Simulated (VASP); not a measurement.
# Si3Ge (R-3m) in VASP: a series of runs, part 2 of 2

VASP 6.6.1.

**4. Relaxation of cell and atoms, PBE**

INCAR reads:

```
SYSTEM = Si3Ge
ALGO = Normal
EDIFF = 1E-6
EDIFFG = -0.04
ENCUT = 600
GGA = PE
IBRION = 2
ISIF = 3
ISMEAR = 0
LASPH = .True.
LCHARG = .False.
LREAL = .False.
LWAVE = .False.
NELM = 80
NSW = 90
PREC = Accurate
SIGMA = 0.1
```

KPOINTS reads:

```
k-points
0
Gamma
  6 6 6
  0 0 0
```

POSCAR reads:

```
Si3Ge
1.0
    1.4206109000      0.8201900800      9.2793915200
   -1.4206109000      0.8201900800      9.2793915200
    0.0000000000     -1.6403801700      9.2793915200
Si Ge
3 1
Direct
    0.0000000000      0.0000000000      0.0000000000
    0.2500000000      0.2500000000      0.2500000000
    0.7500000000      0.7500000000      0.7500000000
    0.5000000000      0.5000000000      0.5000000000
```

Potentials or basis: VASP PAW PBE potentials, release 64 (Si, Ge_d).

Run with:

```bash
cat potpaw_PBE.64/Si/POTCAR potpaw_PBE.64/Ge_d/POTCAR > POTCAR
mpirun -np 1 vasp_std > vasp.out
```

OUTCAR:

```text
SYSTEM = Si3Ge
   EDIFF = 1E-6
   EDIFFG = -0.04
   ENCUT = 600
   GGA = PE
   IBRION = 2
   ISIF = 3
   ISMEAR = 0
   LASPH = .True.
   LREAL = .False.
   NELM = 80
   NSW = 90
   PREC = Accurate

 ion  position               nearest neighbor table
   1  0.000  0.000  0.000-   3 2.84   2 2.84   3 2.84   3 2.84   2 2.84   2 2.84
   2  0.250  0.250  0.250-   1 2.84   4 2.84   1 2.84   1 2.84   4 2.84   4 2.84
   3  0.750  0.750  0.750-   4 2.84   1 2.84   4 2.84   4 2.84   1 2.84   1 2.84
   4  0.500  0.500  0.500-   2 2.84   3 2.84   2 2.84   2 2.84   3 2.84   3 2.84

  LATTYP: Found a trigonal (rhomboedric) cell.
 ALAT       =     9.4232666352
 COS(alpha) =     0.9545454545

  Lattice vectors:

 A1 = (   1.4206109000,   0.8201900800,   9.2793915200)
 A2 = (  -1.4206109000,   0.8201900800,   9.2793915200)
 A3 = (   0.0000000000,  -1.6403801700,   9.2793915200)

Analysis of symmetry for initial positions (statically):
=====================================================================
 Subroutine PRICEL returns:
 Original cell was already a primitive cell.

 Routine SETGRP: Setting up the symmetry group for a
 trigonal (rhombohedral) supercell.

 Subroutine GETGRP returns: Found 12 space group operations
 (whereof 12 operations were pure point group operations)
 out of a pool of 12 trial point group operations.

The static configuration has the point symmetry D_3d.

[... 241 lines left out ...]

 number of electron      26.0000000 magnetization

 E-fermi :  10.0879     XC(G=0): -11.5068

 val. band max:       10.0864351995   @ k =  -0.3333   0.3333   0.1667
 cond. band min:      10.0968719553   @ k =   0.5000  -0.0000   0.0000
 fundamental gap:      0.0104367558
 Fermi energy:        10.0879202579

 k-point     1 :       0.0000    0.0000    0.0000
  band No.  band energies     occupation
      1     -15.0736      2.00000
      2     -15.0546      2.00000
      3     -15.0546      2.00000
      4     -14.9055      2.00000
      5     -14.9055      2.00000
      6      -4.7323      2.00000
[... 502 lines left out ...]
  FREE ENERGIE OF THE ION-ELECTRON SYSTEM (eV)
  ---------------------------------------------------
  free  energy   TOTEN  =       -18.3175015192 eV

  energy  without entropy=      -18.3076846404  energy(sigma->0) =      -18.31259308

[... ionic steps 4 to 10 ...]

--------------------------------------- Ionic step       11  -------------------------------------------

 number of electron      26.0000003 magnetization

------------------------ aborting loop because EDIFF is reached ----------------------------------------
[... 71 lines left out ...]
--------------------------------------- Ionic step       13  -------------------------------------------

 number of electron      26.0000000 magnetization

 Free energy of the ion-electron system (eV)
  ---------------------------------------------------
  ext. energy  EPLUGINS =         0.00000000
  ---------------------------------------------------
  free energy    TOTEN  =       -18.48210526 eV

  energy without entropy =      -18.46889174  energy(sigma->0) =      -18.47549850

 E-fermi :   8.7331     XC(G=0): -11.0669

 val. band max:        8.6840907528   @ k =  -0.3333   0.3333   0.1667
 cond. band min:       8.7579725084   @ k =   0.3333   0.3333   0.0000
 fundamental gap:      0.0738817556
 Fermi energy:         8.7330534655

 k-point     1 :       0.0000    0.0000    0.0000
  band No.  band energies     occupation
      1     -16.2224      2.00000
      2     -16.1918      2.00000
      3     -16.1918      2.00000
      4     -16.0780      2.00000
      5     -16.0780      2.00000
      6      -5.1786      2.00000
[... 502 lines left out ...]
  FREE ENERGIE OF THE ION-ELECTRON SYSTEM (eV)
  ---------------------------------------------------
  free  energy   TOTEN  =       -18.4821052575 eV

  energy  without entropy=      -18.4688917350  energy(sigma->0) =      -18.47549850

 reached required accuracy - stopping structural energy minimisation
```

OSZICAR:

```text
N       E                     dE             d eps       ncg     rms          rms(c)
DAV:   1     0.135116800083E+03    0.13512E+03   -0.13582E+04  1199   0.288E+03
DAV:   2    -0.165555832979E+01   -0.13677E+03   -0.13365E+03  1216   0.525E+02
DAV:   3    -0.176586207082E+02   -0.16003E+02   -0.15334E+02  1389   0.111E+02
[... 123 lines left out ...]
DAV:   3    -0.184821475418E+02    0.11135E-02   -0.25686E-03  1494   0.685E-01    0.362E-02
DAV:   4    -0.184821152762E+02    0.32266E-04   -0.22661E-04  1441   0.135E-01    0.187E-02
DAV:   5    -0.184821073098E+02    0.79663E-05   -0.26517E-05  1499   0.790E-02    0.104E-02
DAV:   6    -0.184821055622E+02    0.17476E-05   -0.25865E-06   950   0.193E-02    0.269E-03
DAV:   7    -0.184821052575E+02    0.30473E-06   -0.60184E-07   574   0.682E-03
  13 F= -.18482105E+02 E0= -.18475498E+02  d E =-.662925E-03
```

CONTCAR:

```text
Si3Ge
   1.00000000000000
     1.3707542013253449    0.7914053017353052    9.9169834535965755
    -1.3707542013253449    0.7914053017353052    9.9169834535965755
    -0.0000000000000000   -1.5828106138011018    9.9169834536542751
  Si              Ge
     3     1
Direct
     0.0000000000000000    0.0000000000000000    0.0000000000000000
     0.2572228256295408    0.2572228256295408    0.2572228256298166
     0.7427771743704591    0.7427771743704591    0.7427771743701834
     0.5000000000000000    0.5000000000000000    0.5000000000000000

  0.00000000E+00  0.00000000E+00  0.00000000E+00
  0.00000000E+00  0.00000000E+00  0.00000000E+00
  0.00000000E+00  0.00000000E+00  0.00000000E+00
  0.00000000E+00  0.00000000E+00  0.00000000E+00
```

Wall time 31 min (1 thread of Intel Xeon 6975P-C (Granite Rapids), shared host); peak memory 1 GiB.

Results:

* Free energy: -18.4821 eV
* Relaxed volume: 16.14 Å³/atom
* Relaxed cell: a = 10.043 Å, b = 10.043 Å, c = 10.043 Å, α = 15.69°, β = 15.69°, γ = 15.69°
* Space group after relaxing (to 0.1 Å): R-3m (No. 166)
* Energy gained by relaxing: 56.5 meV/atom
* Ionic steps: 13
* Pressure after relaxing: 0.0 GPa
* Largest force after relaxing: 0.030 eV/Å

Forces on the atoms (eV/Å):
```
Si   0.000  0.000  0.000
Si   0.000  0.000  0.030
Si   0.000  0.000 -0.030
Ge   0.000  0.000  0.000
```

The path:
```csv
step,energy change (eV),largest force (eV/Å),pressure (GPa),volume (Å³)
1,0.0000,0.5366,-1.67,64.87
2,-0.0585,0.5530,-0.38,63.29
3,-0.0614,0.2578,7.17,58.64
4,-0.0987,0.3915,3.29,60.80
5,-0.1275,0.3080,3.14,61.10
6,-0.1968,0.1168,2.57,61.97
7,-0.1275,0.3098,2.94,63.58
8,-0.2086,0.0676,2.43,62.54
9,-0.2101,0.0316,2.44,62.41
10,-0.2253,0.0109,0.34,64.21
11,-0.2253,0.0144,0.15,64.39
12,-0.2253,0.0135,0.22,64.35
13,-0.2260,0.0295,-0.03,64.55
```

Final structure:
```
Si Ge
1.0
     1.37075    0.79141    9.91698
    -1.37075    0.79141    9.91698
     0.00000   -1.58281    9.91698
Si Ge
3 1
Direct
  0.00000 0.00000 0.00000
  0.25722 0.25722 0.25722
  0.74278 0.74278 0.74278
  0.50000 0.50000 0.50000
```

Caveat: the k points lie up to 0.44 Å⁻¹ apart in the final cell; the highest band isn't always empty, so the run may have too few bands.

**5. Single point, PBE**

This run uses another cell than the first one, of 15.99 Å³/atom.

INCAR reads:

```
ALGO = Normal
EDIFF = 1E-6
ENCUT = 520
GGA = PE
ISIF = 2
ISMEAR = 0
LASPH = True
LCHARG = False
LREAL = False
LWAVE = False
NBANDS = 21
NELM = 100
PREC = Accurate
SIGMA = 0.1
```

KPOINTS reads:

```
k-points
0
Gamma
  18 18 18
```

POSCAR reads:

```
Si3Ge
1.0
    1.4122772000      0.8153786216      9.2554267079
   -1.4122772000      0.8153786216      9.2554267079
    0.0000000000     -1.6307572432      9.2554267079
Si Ge
3 1
Direct
    0.0000000000      0.0000000000      0.0000000000
    0.2567461587      0.2567461587      0.2567461587
    0.7432538413      0.7432538413      0.7432538413
    0.5000000000      0.5000000000      0.5000000000
```

Potentials or basis: VASP PAW PBE potentials, release 64 (Si, Ge_d).

Run with:

```bash
cat potpaw_PBE.64/Si/POTCAR potpaw_PBE.64/Ge_d/POTCAR > POTCAR
mpirun -np 1 vasp_std > vasp.out
```

OUTCAR:

```text
EDIFF = 1E-6
   ENCUT = 520
   GGA = PE
   ISIF = 2
   ISMEAR = 0
   LASPH = True
   LREAL = False
   NELM = 100
   PREC = Accurate

 ion  position               nearest neighbor table
   1  0.000  0.000  0.000-   3 2.68   3 2.68   2 2.68   2 2.68   3 2.68   2 2.68
   2  0.257  0.257  0.257-   1 2.68   1 2.68   1 2.68   4 2.99   4 2.99   4 2.99
   3  0.743  0.743  0.743-   1 2.68   1 2.68   1 2.68   4 2.99   4 2.99   4 2.99
   4  0.500  0.500  0.500-   2 2.99   2 2.99   3 2.99   3 2.99   2 2.99   3 2.99

  LATTYP: Found a trigonal (rhomboedric) cell.
 ALAT       =     9.3979940802
 COS(alpha) =     0.9548352556

  Lattice vectors:

 A1 = (   1.4122772000,   0.8153786216,   9.2554267079)
 A2 = (  -1.4122772000,   0.8153786216,   9.2554267079)
 A3 = (   0.0000000000,  -1.6307572432,   9.2554267079)

Analysis of symmetry for initial positions (statically):
=====================================================================
 Subroutine PRICEL returns:
 Original cell was already a primitive cell.

 Routine SETGRP: Setting up the symmetry group for a
 trigonal (rhombohedral) supercell.

 Subroutine GETGRP returns: Found 12 space group operations
 (whereof 12 operations were pure point group operations)
 out of a pool of 12 trial point group operations.

The static configuration has the point symmetry D_3d.

Analysis of symmetry for dynamics (positions and initial velocities):
=====================================================================
 Subroutine PRICEL returns:
 Original cell was already a primitive cell.

 Routine SETGRP: Setting up the symmetry group for a
 trigonal (rhombohedral) supercell.

 Subroutine GETGRP returns: Found 12 space group operations
 (whereof 12 operations were pure point group operations)
 out of a pool of 12 trial point group operations.

The dynamic configuration has the point symmetry D_3d.

 Subroutine INISYM returns: Found 12 space group operations
 (whereof 12 operations are pure point group operations),
 and found     1 'primitive' translations

----------------------------------------------------------------------------------------

                                     Primitive cell

  volume of cell :      63.9480

  direct lattice vectors                    reciprocal lattice vectors
     1.412277200  0.815378622  9.255426708     0.354038145  0.204404018  0.036014907
    -1.412277200  0.815378622  9.255426708    -0.354038145  0.204404018  0.036014907
     0.000000000 -1.630757243  9.255426708     0.000000000 -0.408808037  0.036014907

  length of vectors
     9.397994080  9.397994080  9.397994080     0.410391379  0.410391379  0.410391379

  position of ions in fractional coordinates (direct lattice)
     0.000000000  0.000000000  0.000000000
     0.256746159  0.256746159  0.256746159
     0.743253841  0.743253841  0.743253841
     0.500000000  0.500000000  0.500000000

  ion indices of the primitive-cell ions
   primitive index   ion index
                 1           1
                 2           2
                 3           3
                 4           4

----------------------------------------------------------------------------------------

 KPOINTS: k-points

Automatic generation of k-mesh.
 Grid dimensions read from file:
 generate k-points for:   18   18   18

 Generating k-lattice:

  Cartesian coordinates                     Fractional coordinates (reciprocal lattice)
     0.019668786  0.011355779  0.002000828     0.055555556  0.000000000  0.000000000
    -0.019668786  0.011355779  0.002000828     0.000000000  0.055555556  0.000000000
     0.000000000 -0.022711558  0.002000828     0.000000000  0.000000000  0.055555556

  Length of vectors
     0.022799521  0.022799521  0.022799521

  Shift w.r.t. Gamma in fractional coordinates (k-lattice)
     0.000000000  0.000000000  0.000000000

 Subroutine IBZKPT returns following result:
 ===========================================

 Found    580 irreducible k-points:

 Following reciprocal coordinates:
            Coordinates               Weight
  0.000000  0.000000  0.000000      1.000000
  0.055556 -0.000000 -0.000000      6.000000
  0.111111 -0.000000 -0.000000      6.000000
  0.166667 -0.000000 -0.000000      6.000000
  0.222222 -0.000000 -0.000000      6.000000
  0.277778  0.000000  0.000000      6.000000
[... 16 lines left out ...]
 -0.277778  0.055556 -0.000000     12.000000
 -0.222222  0.055556  0.000000     12.000000
 [... further k-points ...]
   k-points           NKPTS =    580   k-points in BZ     NKDIM =    580   number of bands    NBANDS=     21
   number of dos      NEDOS =    301   number of ions     NIONS =      4
   total plane-waves  NPLWV = 343000
   dimension x,y,z NGX =    70 NGY =   70 NGZ =   70
   dimension x,y,z NGXF=   140 NGYF=  140 NGZF=  140
   ions per type =               3   1
   NGX,Y,Z   is equivalent  to a cutoff of  12.38, 12.38, 12.38 a.u.
   NGXF,Y,Z  is equivalent  to a cutoff of  24.77, 24.77, 24.77 a.u.
 SYSTEM =  unknown system
   PREC   = accura    normal or accurate (medium, high low for compatibility)
   ISTART =      0    job   : 0-new  1-cont  2-samecut
   ICHARG =      2    charge: 1-file 2-atom 10-const
   ISPIN  =      1    spin polarized calculation?
   LNONCOLLINEAR =      F non collinear calculations
   LSORBIT =      F    spin-orbit coupling
   LASPH  =      T    aspherical Exc in radial PAW
   ENCUT  =  520.0 eV  38.22 Ry    6.18 a.u.  17.47 17.47 17.47*2*pi/ulx,y,z
   NELM   =    100;   NELMIN=  2; NELMDL= -5     # of ELM steps
   EDIFF  = 0.1E-05   stopping-criterion for ELM
   LREAL  =      F    real-space projection
   EDIFFG = 0.1E-04   stopping-criterion for IOM
   NSW    =      0    number of steps for IOM
   IBRION =     -1    ionic relax: 0-MD 1-quasi-New 2-CG
   NFREE  =      0    steps in history (QN), initial steepest desc. (CG)
   ISIF   =      2    stress and relaxation
   ISYM   =      2    0-nonsym 1-usesym 2-fastsym
   POTIM  = 0.5000    time-step for ionic-motion
   TEBEG  =    0.0;   TEEND  =   0.0 temperature during run
   PSTRESS=    0.0 pullay stress
   NELECT =      26.0000    total number of electrons
   NUPDOWN=      -1.0000    fix difference up-down
   EMIN   =  10.00;   EMAX   =-10.00  energy-range for DOS
   EFERMI =   0.00;   METHOD = LEGACY
   ISMEAR =     0;   SIGMA  =   0.10  broadening in eV -4-tet -1-fermi 0-gaus
   EFERMI_NEDOS =   21; number of points for ismear=-14 and -15
   IALGO  =     38    algorithm
   IMIX   =      4    mixing-type and parameters
     AMIX     =   0.40;   BMIX     =  1.00
     AMIX_MAG =   1.60;   BMIX_MAG =  1.00
  volume/ion in A,a.u.               =      15.99       107.89
  Fermi-wavevector in a.u.,A,eV,Ry     =   1.212803  2.291866 20.012691  1.470891
  Thomas-Fermi vector in A             =   2.348275
   LORBIT       =      0    0 simple, 1 ext, 2 COOP (PROOUT), +10 PAW based schemes
   GGA     = PE    functional components
   LHFCALC =     F    Hartree Fock is set to
   AEXX    =    0.0000 exact exchange contribution
   IVDW    =     0    specifies the selected vdW correction
   LEPSILON=     F    determine dielectric tensor
   LRPA    =     F    only Hartree local field effects (RPA)
 non-spin polarized calculation
 Gauss-broadening in eV      SIGMA  =   0.10
  energy-cutoff  :      520.00
  volume of cell :       63.95
 maximum number of plane-waves:      1744
 NGX is ok and might be reduce to    70
   NGX = 35   NGY = 35   NGZ = 35

 number of electron      26.0000000 magnetization

 Free energy of the ion-electron system (eV)
  ---------------------------------------------------
  ext. energy  EPLUGINS =         0.00000000
  ---------------------------------------------------
  free energy    TOTEN  =       -18.67944522 eV

  energy without entropy =      -18.67074044  energy(sigma->0) =      -18.67509283

 E-fermi :   8.8661     XC(G=0): -11.1192

 val. band max:        8.8626465694   @ k =   0.5000   0.3889   0.1667
 cond. band min:       8.8679588946   @ k =  -0.1111   0.4444   0.1111
 fundamental gap:      0.0053123252
 Fermi energy:         8.8660833869

 k-point     1 :       0.0000    0.0000    0.0000
  band No.  band energies     occupation
      1     -15.9790      2.00000
      2     -15.9517      2.00000
      3     -15.9517      2.00000
      4     -15.8684      2.00000
      5     -15.8684      2.00000
      6      -5.1033      2.00000
[... 565 lines left out ...]
     20      16.2268      0.00000
     21      16.3877      0.00000

 [... further k-points ...]

------------------------ aborting loop because EDIFF is reached ----------------------------------------

  FORCE on cell =-STRESS in cart. coord.  units (eV):
  Direction    XX          YY          ZZ          XY          YZ          ZX
  --------------------------------------------------------------------------------------
  -------------------------------------------------------------------------------------
  Total       -0.0444984     -0.0444984     -0.0658431      0.0000000      0.0000000      0.0000000
  in kB       -1.1148796     -1.1148796     -1.6496586      0.0000000      0.0000000      0.0000000
  external PRESSURE =      -1.2931393 kB  Pullay stress =       0.0000000 kB

 VOLUME and BASIS-vectors are now :
 -----------------------------------------------------------------------------
  energy-cutoff  :      520.00
  volume of cell :       63.95
      direct lattice vectors                 reciprocal lattice vectors
     1.412277200  0.815378622  9.255426708     0.354038145  0.204404018  0.036014907
    -1.412277200  0.815378622  9.255426708    -0.354038145  0.204404018  0.036014907
     0.000000000 -1.630757243  9.255426708     0.000000000 -0.408808037  0.036014907

 POSITION                                       TOTAL-FORCE (eV/Angst)
 -----------------------------------------------------------------------------------
      0.00000      0.00000      0.00000        -0.000000      0.000000      0.000000
      0.00000      0.00000      7.12889        -0.000000      0.000000      0.004613
      0.00000      0.00000     20.63739        -0.000000      0.000000     -0.004613
      0.00000      0.00000     13.88314         0.000000     -0.000000     -0.000000
 -----------------------------------------------------------------------------------
    total drift:                                0.000000     -0.000000     -0.000000

  FREE ENERGIE OF THE ION-ELECTRON SYSTEM (eV)
  ---------------------------------------------------
  free  energy   TOTEN  =       -18.6794452155 eV

  energy  without entropy=      -18.6707404428  energy(sigma->0) =      -18.67509283
```

stdout:

```text
POSCAR found type information on POSCAR SiGe
 POSCAR found :  2 types and       4 ions
 scaLAPACK will be used
 LDA part: xc-table for (Slater+PW92), standard interpolation
 POSCAR, INCAR and KPOINTS ok, starting setup
 FFT: planning ... GRIDC
 FFT: planning ... GRID_SOFT
 FFT: planning ... GRID
 WAVECAR not read
 entering main loop
```

Run time: 45 min. Hardware: 1 thread of Intel Xeon 6975P-C (Granite Rapids), shared host; peak memory 1.2 GiB.

What came out:

```
Free energy            : -18.6794 eV
Pressure               : -0.1 GPa
Largest force          : 0.005 eV/Å
Band gap on the k mesh : zero (bands 13 and 14 overlap by 9.99 eV)
```

Forces on the atoms (eV/Å):
```
Si   0.000  0.000  0.000
Si   0.000  0.000  0.005
Si   0.000  0.000 -0.005
Ge   0.000  0.000  0.000
```

**6. Summary**

| task | cell | k mesh | cutoff (eV) | gap on the mesh (eV) | pressure (GPa) | largest force (eV/Å) |
| --- | --- | --- | --- | --- | --- | --- |
| single point | a = 9.423 Å, angles 17.3°, 4 atoms, atomic positions A | 6 × 6 × 6 | 520 | none | -1.9 | 0.54 |
| single point | a = 10.818 Å, angles 14.2°, 4 atoms, atomic positions B | 6 × 6 × 6 | 520 | none | 0.1 | 0.01 |
| relaxation of cell and atoms | relaxed from a = 9.423 Å, angles 17.3°, 4 atoms, atomic positions A | 6 × 6 × 6 | 600 | - | 0.0 | 0.03 |
| single point | a = 9.398 Å, angles 17.3°, 4 atoms, atomic positions C | 18 × 18 × 18 | 520 | none | -0.1 | - |

Alike in all rows: level PBE; potentials or basis VASP PAW PBE potentials, release 64 (Si, Ge_d); no spin polarisation; smearing gaussian 0.1 eV.

Caveats: some runs use coarse meshes; the highest band isn't always empty, so the run may have too few bands (at least some runs).

Absolute energies hang on the potentials; compare differences alone.

The gap in the log of VASP goes by the Fermi energy; the results here count the filled bands.

A closer look at the VASP input:

The output of one of the VASP runs behind these results (Si3Ge, PBE, 6×6×6 mesh) holds a warning:

```
Your highest band is occupied at some k-points! Unless you are
performing a calculation for an insulator or semiconductor, without
unoccupied bands, you have included TOO FEW BANDS!! Please increase
the parameter NBANDS in file INCAR to ensure that the highest band
is unoccupied at all k-points. It is always recommended to include
a few unoccupied bands to accelerate the convergence of
molecular-dynamics runs (even for insulators or semiconductors),
since the presence of unoccupied bands improves wavefunction
prediction and helps to suppress 'band-crossings'.
```

With 17 bands the highest one wasn't always empty. A run without an empty band can't tell whether further states should be occupied, and if they should, its results are off.

The run was repeated with this line in the INCAR, and nothing else changed:

```
NBANDS = 24
```

The warning no longer appears.

|  | first run | second run |
| --- | --- | --- |
| energy per atom, σ → 0 (eV) | -4.6189 | -4.6189 |
| relaxed volume per atom (Å³) | 16.14 | 16.12 |
| relaxed length of the first cell vector (Å) | 10.043 | 10.042 |

Here the values hardly move, which could only be known by checking.

Both runs used VASP 6.6.1, the later one in a build with local bug fixes. The second took 51 min on one core of an Intel Xeon 6975P-C, on a shared host.
